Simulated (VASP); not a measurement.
# Si (P6_3/mmc) in VASP: G0W0 quasiparticle levels with PBE

Aim: the G0W0 quasiparticle levels of Si with PBE.

Program: VASP 6.6.1. These are calculated values, not measurements. Logs are shortened: lines on timing, memory, paths and dates and some standing lists are left out, and cuts for length are marked.

## Step 1: The cell of the first run

The structure is hexagonal, space group P6_3/mmc (No. 194). The conventional cell has a = 3.832 Å, b = 3.832 Å, c = 6.341 Å, α = 90.00°, β = 90.00°, γ = 120.00°. Within 3.1 Å of Si (site symmetry 3m) lie 4 Si at 2.35 to 2.37 Å.

This isn't the form of Si at room conditions, which is diamond.

## Step 2: G0W0 quasiparticle levels, PBE

The input, POSCAR:

```
Si
1.0
    3.8321296575      0.0000000000      0.0000000000
   -1.9160648287      3.3187216340      0.0000000000
    0.0000000000      0.0000000000      6.3412164314
Si
4
Direct
    0.3333333333      0.6666666667      0.0005609359
    0.6666666667      0.3333333333      0.5005609359
    0.3333333333      0.6666666667      0.3744390641
    0.6666666667      0.3333333333      0.8744390641
```

The input, INCAR.step1:

```
SYSTEM = Si
PREC     = Accurate       ! precision mode
ENCUT    = 500            ! plane-wave cutoff, eV
EDIFF    = 1E-8           ! SCF threshold, eV
ISMEAR   = 0              ! smearing method
SIGMA    = 0.01           ! smearing width, eV
LREAL    = .FALSE.        ! projectors in reciprocal space
LASPH    = .TRUE.         ! aspherical terms in the spheres
NELM     = 60             ! most SCF steps
ALGO     = Normal         ! electronic algorithm
LWAVE    = .TRUE.         ! write WAVECAR
LCHARG   = .FALSE.        ! write CHGCAR
GGA      = PE             ! functional
```

The input, INCAR.step2:

```
SYSTEM = Si
PREC     = Accurate       ! precision mode
ENCUT    = 500            ! plane-wave cutoff, eV
EDIFF    = 1E-8           ! SCF threshold, eV
ISMEAR   = 0              ! smearing method
SIGMA    = 0.01           ! smearing width, eV
LREAL    = .FALSE.        ! projectors in reciprocal space
LASPH    = .TRUE.         ! aspherical terms in the spheres
NELM     = 1              ! most SCF steps
ALGO     = Exact          ! electronic algorithm
LWAVE    = .TRUE.         ! write WAVECAR
LCHARG   = .FALSE.        ! write CHGCAR
GGA      = PE             ! functional
NBANDS   = 311            ! bands
LOPTICS  = .TRUE.         ! frequency-dependent dielectric function
ISTART   = 1
```

The input, INCAR.step3:

```
SYSTEM = Si
PREC     = Accurate       ! precision mode
ENCUT    = 500            ! plane-wave cutoff, eV
EDIFF    = 1E-8           ! SCF threshold, eV
ISMEAR   = 0              ! smearing method
SIGMA    = 0.01           ! smearing width, eV
LREAL    = .FALSE.        ! projectors in reciprocal space
LASPH    = .TRUE.         ! aspherical terms in the spheres
ALGO     = EVGW0          ! electronic algorithm
LWAVE    = .FALSE.        ! write WAVECAR
LCHARG   = .FALSE.        ! write CHGCAR
GGA      = PE             ! functional
NELMGW   = 1            
NBANDS   = 311            ! bands
ENCUTGW  = 140.0          ! cutoff of the response function
NOMEGA   = 96             ! frequency points
PRECFOCK = Fast         
ISTART   = 1            
NBANDSGW = 16           
OMEGAMAX = 20
```

The input, KPOINTS:

```
Automatic mesh
0
G
  6 6 2
  0 0 0
```

Potentials or basis: VASP PAW PBE potentials, release 64 (Si_GW).

Command:

```
$ cat potpaw_PBE.64/Si_GW/POTCAR > POTCAR
$ cp INCAR.step1 INCAR
$ mpirun -np 1 vasp_std > vasp.out
$ cp INCAR.step2 INCAR
$ mpirun -np 1 vasp_std > vasp.out
$ cp INCAR.step3 INCAR
$ mpirun -np 1 vasp_std > vasp.out
```

OUTCAR:

```text
SYSTEM = Si
   PREC = Accurate
   ENCUT = 500
   EDIFF = 1E-8
   ISMEAR = 0
   LREAL = .FALSE.
   LASPH = .TRUE.
   GGA = PE
   NELMGW = 1
   ENCUTGW = 140.0
   PRECFOCK = Fast
   ISTART = 1

 ion  position               nearest neighbor table
   1  0.333  0.667  0.001-   4 2.35   4 2.35   4 2.35   3 2.37
   2  0.667  0.333  0.501-   3 2.35   3 2.35   3 2.35   4 2.37
   3  0.333  0.667  0.374-   2 2.35   2 2.35   2 2.35   1 2.37
   4  0.667  0.333  0.874-   1 2.35   1 2.35   1 2.35   2 2.37

  LATTYP: Found a hexagonal cell.
 ALAT       =     3.8321296575
 C/A-ratio  =     1.6547499689

  Lattice vectors:

 A1 = (   3.8321296575,   0.0000000000,   0.0000000000)
 A2 = (  -1.9160648287,   3.3187216340,   0.0000000000)
 A3 = (   0.0000000000,   0.0000000000,   6.3412164314)

Analysis of symmetry for initial positions (statically):
=====================================================================
 Subroutine PRICEL returns:
 Original cell was already a primitive cell.

 Routine SETGRP: Setting up the symmetry group for a
 hexagonal supercell.

 Subroutine GETGRP returns: Found 24 space group operations
 (whereof  6 operations were pure point group operations)
 out of a pool of 24 trial point group operations.

The static configuration has the point symmetry C_3v.
 The point group associated with its full space group is D_6h.

Analysis of symmetry for dynamics (positions and initial velocities):
=====================================================================
 Subroutine PRICEL returns:
 Original cell was already a primitive cell.

 Routine SETGRP: Setting up the symmetry group for a
 hexagonal supercell.

 Subroutine GETGRP returns: Found 24 space group operations
 (whereof  6 operations were pure point group operations)
 out of a pool of 24 trial point group operations.

The dynamic configuration has the point symmetry C_3v.
 The point group associated with its full space group is D_6h.

 Subroutine INISYM returns: Found 24 space group operations
 (whereof  6 operations are pure point group operations),
 and found     1 'primitive' translations

----------------------------------------------------------------------------------------

                                     Primitive cell

  volume of cell :      80.6461

  direct lattice vectors                    reciprocal lattice vectors
     3.832129657  0.000000000  0.000000000     0.260951505  0.150660421  0.000000000
    -1.916064829  3.318721634  0.000000000     0.000000000  0.301320843  0.000000000
     0.000000000  0.000000000  6.341216431     0.000000000  0.000000000  0.157698450

  length of vectors
     3.832129657  3.832129657  6.341216431     0.301320843  0.301320843  0.157698450

  position of ions in fractional coordinates (direct lattice)
     0.333333333  0.666666667  0.000560936
     0.666666667  0.333333333  0.500560936
     0.333333333  0.666666667  0.374439064
     0.666666667  0.333333333  0.874439064

  ion indices of the primitive-cell ions
   primitive index   ion index
                 1           1
                 2           2
                 3           3
                 4           4

----------------------------------------------------------------------------------------

 KPOINTS: Automatic mesh

Automatic generation of k-mesh.
 Grid dimensions read from file:
 generate k-points for:    6    6    2

 Generating k-lattice:

  Cartesian coordinates                     Fractional coordinates (reciprocal lattice)
     0.043491917  0.025110070  0.000000000     0.166666667  0.000000000  0.000000000
     0.000000000  0.050220140  0.000000000     0.000000000  0.166666667  0.000000000
     0.000000000  0.000000000  0.078849225     0.000000000  0.000000000  0.500000000

  Length of vectors
     0.050220140  0.050220140  0.078849225

  Shift w.r.t. Gamma in fractional coordinates (k-lattice)
     0.000000000  0.000000000  0.000000000

 Subroutine IBZKPT returns following result:
 ===========================================

 Found     14 irreducible k-points:

 Following reciprocal coordinates:
            Coordinates               Weight
  0.000000  0.000000  0.000000      1.000000
  0.166667 -0.000000  0.000000      6.000000
  0.333333 -0.000000  0.000000      6.000000
  0.500000 -0.000000  0.000000      3.000000
  0.166667  0.166667  0.000000      6.000000
  0.333333  0.166667  0.000000     12.000000
  0.333333  0.333333  0.000000      2.000000
  0.000000  0.000000  0.500000      1.000000
  0.166667 -0.000000  0.500000      6.000000
  0.333333 -0.000000  0.500000      6.000000
  0.500000 -0.000000  0.500000      3.000000
  0.166667  0.166667  0.500000      6.000000
  0.333333  0.166667  0.500000     12.000000
  0.333333  0.333333  0.500000      2.000000
   k-points           NKPTS =     14   k-points in BZ     NKDIM =     72   number of bands    NBANDS=    311
   number of dos      NEDOS =    301   number of ions     NIONS =      4
   total plane-waves  NPLWV =  37632
   dimension x,y,z NGX =    28 NGY =   28 NGZ =   48
   dimension x,y,z NGXF=    56 NGYF=   56 NGZF=   96
   ions per type =               4
   NGX,Y,Z   is equivalent  to a cutoff of  12.15, 12.15, 12.58 a.u.
   NGXF,Y,Z  is equivalent  to a cutoff of  24.29, 24.29, 25.17 a.u.
 SYSTEM =  Si
   PREC   = accura    normal or accurate (medium, high low for compatibility)
   ISTART =      1    job   : 0-new  1-cont  2-samecut
   ICHARG =      0    charge: 1-file 2-atom 10-const
   ISPIN  =      1    spin polarized calculation?
   LNONCOLLINEAR =      F non collinear calculations
   LSORBIT =      F    spin-orbit coupling
   LASPH  =      T    aspherical Exc in radial PAW
   ENCUT  =  500.0 eV  36.75 Ry    6.06 a.u.   6.99  6.99 11.56*2*pi/ulx,y,z
   NELM   =     60;   NELMIN=  2; NELMDL=  0     # of ELM steps
   EDIFF  = 0.1E-07   stopping-criterion for ELM
   LREAL  =      F    real-space projection
   EDIFFG = 0.1E-06   stopping-criterion for IOM
   NSW    =      0    number of steps for IOM
   IBRION =     -1    ionic relax: 0-MD 1-quasi-New 2-CG
   NFREE  =      0    steps in history (QN), initial steepest desc. (CG)
   ISIF   =      0    stress and relaxation
   ISYM   =      3    0-nonsym 1-usesym 2-fastsym
   POTIM  = 0.5000    time-step for ionic-motion
   TEBEG  =    0.0;   TEEND  =   0.0 temperature during run
   PSTRESS=    0.0 pullay stress
   NELECT =      16.0000    total number of electrons
   NUPDOWN=      -1.0000    fix difference up-down
   EMIN   =  10.00;   EMAX   =-10.00  energy-range for DOS
   EFERMI =   0.00;   METHOD = LEGACY
   ISMEAR =     0;   SIGMA  =   0.01  broadening in eV -4-tet -1-fermi 0-gaus
   EFERMI_NEDOS =   21; number of points for ismear=-14 and -15
   IALGO  =     38    algorithm
   IMIX   =      4    mixing-type and parameters
     AMIX     =   0.40;   BMIX     =  1.00
     AMIX_MAG =   1.60;   BMIX_MAG =  1.00
  volume/ion in A,a.u.               =      20.16       136.06
  Fermi-wavevector in a.u.,A,eV,Ry     =   0.954817  1.804343 12.404107  0.911676
  Thomas-Fermi vector in A             =   2.083599
   LORBIT       =      0    0 simple, 1 ext, 2 COOP (PROOUT), +10 PAW based schemes
   GGA     = PE    functional components
   LHFCALC =     T    Hartree Fock is set to
   PRECFOCK=fast      Normal, Fast or Accurate (Low or Medium for compatibility)
   ENCUT4O =  -1.0   cutoff for four orbital integrals eV
   NKREDX  =     1    reduce k-point grid by
   NKREDY  =     1    reduce k-point grid by
   NKREDZ  =     1    reduce k-point grid by
   AEXX    =    1.0000 exact exchange contribution
   HFSCREEN=    0.0000 screening length (either q_TF or 0.3 A-1)
   HFSCREENC=   0.0000 screening length for correlation (either q_TF or 0.3 A-1)
   ENCUTFOCK=  -1.0 apply spherical cutoff to Coloumb kernel
   IVDW    =     0    specifies the selected vdW correction
   LEPSILON=     F    determine dielectric tensor
   LRPA    =     F    only Hartree local field effects (RPA)
   LRPAFORCE           =     F    calculate RPA forces
   ENCUTGW             = 140.0    cutoff for response function in eV
   ENCUTGWSOFT         = 112.0    soft cutoff for Coulomb kernel in GW response function in eV
   ENCUTLF             =  -1.0    cutoff for local field effects
   NELMGW              =     1    number of iterations in solving QP/BSE equation
   NELMHF              =     1    number of iterations in the inner HF iteration
   NKREDLFX            =     1    NKREDLFY  =   1   NKREDLFZ  =   1
 non-spin polarized calculation
 Gauss-broadening in eV      SIGMA  =   0.01
  energy-cutoff  :      500.00
  volume of cell :       80.65
 maximum number of plane-waves:      2060
 NGX is ok and might be reduce to    28
   NGX = 13   NGY = 13   NGZ = 23
 maximum number of plane-waves:       316

 QP shifts <psi_nk| G(iteration)W_0 |psi_nk>: iteration 1
 for sc-GW calculations column KS-energies equals QP-energies in previous step
 and V_xc(KS)=  KS-energies - (<T + V_ion + V_H > + <T+V_H+V_ion>^1  + <V_x>^1)

 k-point   1 :       0.0000    0.0000    0.0000
  band No.  KS-energies  QP-energies   sigma(KS)   V_xc(KS)     V^pw_x(r,r')   Z            occupation Imag(sigma)

      1      -6.5310      -6.9246     -11.0533     -10.4502     -17.4999       0.6525       2.0000       1.1536
      2      -4.2574      -4.6965     -11.4921     -10.8416     -16.8973       0.6750       2.0000       0.7906
      3      -1.5598      -2.0212     -10.8597     -10.1820     -14.8692       0.6809       2.0000       0.3870
      4       4.1430       3.5900     -11.8503     -11.1090     -12.9431       0.7461       2.0000       0.0394
      5       4.1430       3.5900     -11.8503     -11.1090     -12.9431       0.7461       2.0000       0.0394
      6       5.2934       4.7918     -11.9964     -11.3326     -12.6177       0.7556       2.0000       0.0324
[... 8 lines left out ...]
     15       9.8202       9.9789      -9.9671     -10.1821      -5.1621       0.7377       0.0000      -0.0930
     16      11.5862      11.7999      -9.3110      -9.5973      -4.3258       0.7465       0.0000      -0.1560

 k-point   2 :       0.1667   -0.0000    0.0000
  band No.  KS-energies  QP-energies   sigma(KS)   V_xc(KS)     V^pw_x(r,r')   Z            occupation Imag(sigma)

      1      -6.2099      -6.6191     -11.1024     -10.4794     -17.3905       0.6569       2.0000       1.1076
      2      -3.9290      -4.3759     -11.5205     -10.8631     -16.7661       0.6798       2.0000       0.7424
      3      -1.4147      -1.8835     -11.0334     -10.3520     -14.9663       0.6880       2.0000       0.3761
      4       2.2704       1.7313     -11.2344     -10.4917     -13.0029       0.7259       2.0000       0.0700
      5       3.5971       3.0409     -11.6378     -10.8871     -12.9113       0.7409       2.0000       0.0426
      6       3.8015       3.2996     -11.9519     -11.2735     -13.1998       0.7398       2.0000       0.0485
[... 8 lines left out ...]
     15      10.9503      11.0963     -10.1979     -10.3978      -4.9953       0.7306       0.0000      -0.1423
     16      11.3269      11.4031      -9.2909      -9.3926      -4.2112       0.7492       0.0000      -0.1550
[... 208 lines left out ...]
      5       2.0650       1.5077     -10.9884     -10.2179     -12.8830       0.7232       2.0000       0.0732
      6       2.0650       1.5077     -10.9884     -10.2179     -12.8830       0.7232       2.0000       0.0732
[... 8 lines left out ...]
     15      12.4155      12.4867      -9.9974     -10.0947      -4.2635       0.7313       0.0000      -0.2511
     16      12.4155      12.4867      -9.9974     -10.0947      -4.2635       0.7313       0.0000      -0.2511

 k-point  14 :       0.3333    0.3333    0.5000
  band No.  KS-energies  QP-energies   sigma(KS)   V_xc(KS)     V^pw_x(r,r')   Z            occupation Imag(sigma)

      1      -3.0956      -3.5332     -11.6000     -10.9602     -16.4607       0.6841       2.0000       0.6236
      2      -3.0956      -3.5332     -11.6000     -10.9602     -16.4607       0.6841       2.0000       0.6236
      3      -1.7592      -2.2275     -11.4161     -10.7391     -15.5575       0.6917       2.0000       0.4308
      4      -1.7592      -2.2275     -11.4161     -10.7391     -15.5575       0.6917       2.0000       0.4308
      5       1.1840       0.6223     -10.6510      -9.8609     -13.0023       0.7110       2.0000       0.1102
      6       1.1840       0.6223     -10.6510      -9.8609     -13.0023       0.7110       2.0000       0.1102
[... 8 lines left out ...]
     15      11.9524      11.9615      -9.7438      -9.7562      -4.4749       0.7412       0.0000      -0.1860
     16      11.9524      11.9615      -9.7438      -9.7562      -4.4749       0.7412       0.0000      -0.1860
```

Run time: 17 min. Hardware: 1 thread of AMD EPYC 9R45 (Zen 5), shared host; peak memory 1.6 GiB.

What came out:

| Item | Value |
| --- | --- |
| Quasiparticle gap | 0.91 eV |
| Least direct quasiparticle gap | 1.63 eV |
| Band gap of the starting levels on the mesh | 0.42 eV |
| Least direct gap of the starting levels on the mesh | 1.03 eV |

Caveat: the k points lie up to 0.50 Å⁻¹ apart; screening cutoff and mesh are small and nothing is extrapolated, so the quasiparticle values aren't converged.

A second look at the settings:

The output of the VASP run above holds a warning:

```
Automatic setting of frequency mesh for GW failed. Frequency mesh
properly not suitable for determining QP energies. Consider
increasing number of kpoints.
```

The frequency grid, with NOMEGA = 96 and OMEGAMAX = 20, is too coarse for a Kohn–Sham gap of 0.42 eV. The warning speaks of k-points, but it appears when OMEGAMAX/NOMEGA is more than about half the Kohn–Sham gap, and a denser frequency grid ends it on the same k mesh.

So the calculation was run again with this line in the INCAR, all else as before:

```
NOMEGA = 192
```

The warning no longer appears. A third run, with NOMEGA = 288, tests whether that is enough.

|  | first run | second run | third run |
| --- | --- | --- | --- |
| quasiparticle gap (eV) | 0.91 | 0.91 | 0.91 |
| least direct quasiparticle gap (eV) | 1.63 | 1.62 | 1.62 |

Here the coarse grid did no harm to the gap, which could only be known by checking. The k mesh, the bands and the response cutoff are unchanged, so this says nothing about their convergence.

All runs used VASP 6.6.1, the later ones in a build with local bug fixes that don't change this comparison. The second took 26 min on one core of an Intel Xeon Platinum 8375C, on a shared host.
